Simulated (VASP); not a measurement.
A run of VASP 6.6.1 is set up as follows.

The input POSCAR:

```
PbO
1.0
    3.1793716482      0.0000000000      0.0000000000
    0.0000000000      3.1793716482      0.0000000000
    0.0000000000      0.0000000000      3.1793716482
Pb O
1 1
Direct
    0.0000000000      0.0000000000      0.0000000000
    0.5000000000      0.5000000000      0.5000000000
```

The input INCAR.step1:

```
PREC     = Accurate       # precision mode
ENCUT    = 500            # plane-wave cutoff, eV
EDIFF    = 1E-8           # SCF threshold, eV
ISMEAR   = 0              # smearing method
SIGMA    = 0.01           # smearing width, eV
LREAL    = False          # projectors in reciprocal space
LASPH    = True           # aspherical terms in the spheres
NELM     = 100            # most SCF steps
ALGO     = Normal         # electronic algorithm
LWAVE    = True           # write WAVECAR
LCHARG   = False          # write CHGCAR
GGA      = PE             # functional
```

INCAR.step2

```
PREC     = Accurate       # precision mode
ENCUT    = 500            # plane-wave cutoff, eV
EDIFF    = 1E-8           # SCF threshold, eV
ISMEAR   = 0              # smearing method
SIGMA    = 0.01           # smearing width, eV
LREAL    = False          # projectors in reciprocal space
LASPH    = True           # aspherical terms in the spheres
NELM     = 1              # most SCF steps
ALGO     = Exact          # electronic algorithm
LWAVE    = True           # write WAVECAR
LCHARG   = False          # write CHGCAR
GGA      = PE             # functional
NBANDS   = 41             # bands
LOPTICS  = True           # frequency-dependent dielectric function
ISTART   = 1
```

File INCAR.step3:

```
PREC     = Accurate       # precision mode
ENCUT    = 500            # plane-wave cutoff, eV
EDIFF    = 1E-8           # SCF threshold, eV
ISMEAR   = 0              # smearing method
SIGMA    = 0.01           # smearing width, eV
LREAL    = False          # projectors in reciprocal space
LASPH    = True           # aspherical terms in the spheres
ALGO     = EVGW0          # electronic algorithm
LWAVE    = False          # write WAVECAR
LCHARG   = False          # write CHGCAR
GGA      = PE             # functional
NELMGW   = 1            
NBANDS   = 41             # bands
ENCUTGW  = 60             # cutoff of the response function
NOMEGA   = 48             # frequency points
PRECFOCK = Fast         
ISTART   = 1            
NBANDSGW = 19
```

KPOINTS

```
regular mesh
0
Gamma
  4 4 4
```

Potentials or basis: VASP PAW PBE potentials, release 64 (Pb_d_GW, O_GW).

Command:

```bash
$ cat potpaw_PBE.64/Pb_d_GW/POTCAR potpaw_PBE.64/O_GW/POTCAR > POTCAR
$ cp INCAR.step1 INCAR
$ mpirun -np 1 vasp_std > vasp.out
$ cp INCAR.step2 INCAR
$ mpirun -np 1 vasp_std > vasp.out
$ cp INCAR.step3 INCAR
$ mpirun -np 1 vasp_std > vasp.out
```

Q: What does it give for the quasiparticle gap?

A: 1.19 eV.

Q: Estimate the least direct quasiparticle gap.

A: 1.49 eV.

Q: What does it give for the band gap on the k mesh, mean-field level?

A: 0.66 eV, indirect (least direct gap 0.74 eV).

Caveat: the k points lie up to 0.49 Å⁻¹ apart; screening cutoff and mesh are small and nothing is extrapolated, so the quasiparticle values aren't converged; spin-orbit coupling is left out, which moves the levels of the heavy elements. A k mesh can miss the band edges.

The VASP run behind this (2 atoms in its input) took 63 s of wall time on one MPI rank of Intel Xeon Platinum 8559C (Emerald Rapids). The host was shared with other jobs.

A second look at the settings:

There is a warning in the output of the VASP run above:

```
Automatic setting of frequency mesh for GW failed. Frequency mesh
properly not suitable for determining QP energies. Consider
increasing number of kpoints.
```

The frequency grid, with NOMEGA = 48 and OMEGAMAX left to VASP, is too coarse for a Kohn–Sham gap of 0.66 eV. The warning speaks of k-points, but it appears when OMEGAMAX/NOMEGA is more than about half the Kohn–Sham gap, and a denser frequency grid ends it on the same k mesh.

The run was repeated with these lines in the INCAR, and nothing else changed:

```
NOMEGA = 112
OMEGAMAX = 30
```

The warning no longer appears. A third run, with NOMEGA = 208, tests whether that is enough.

|  | first run | second run | third run |
| --- | --- | --- | --- |
| quasiparticle gap (eV) | 1.19 | 0.61 | 0.58 |
| least direct quasiparticle gap (eV) | 1.49 | 1.38 | 1.36 |

The coarse grid made the gap 0.58 eV wider than the second run's. Refining further moves it by only 0.03 eV, so about 0.58 eV is the value to keep from these settings. The k mesh, the bands and the response cutoff are unchanged, so this says nothing about their convergence.

All runs used VASP 6.6.1, the later ones in a build with local bug fixes that don't change this comparison. The second took 65 s on one core of an Intel Xeon 6975P-C, on a shared host.
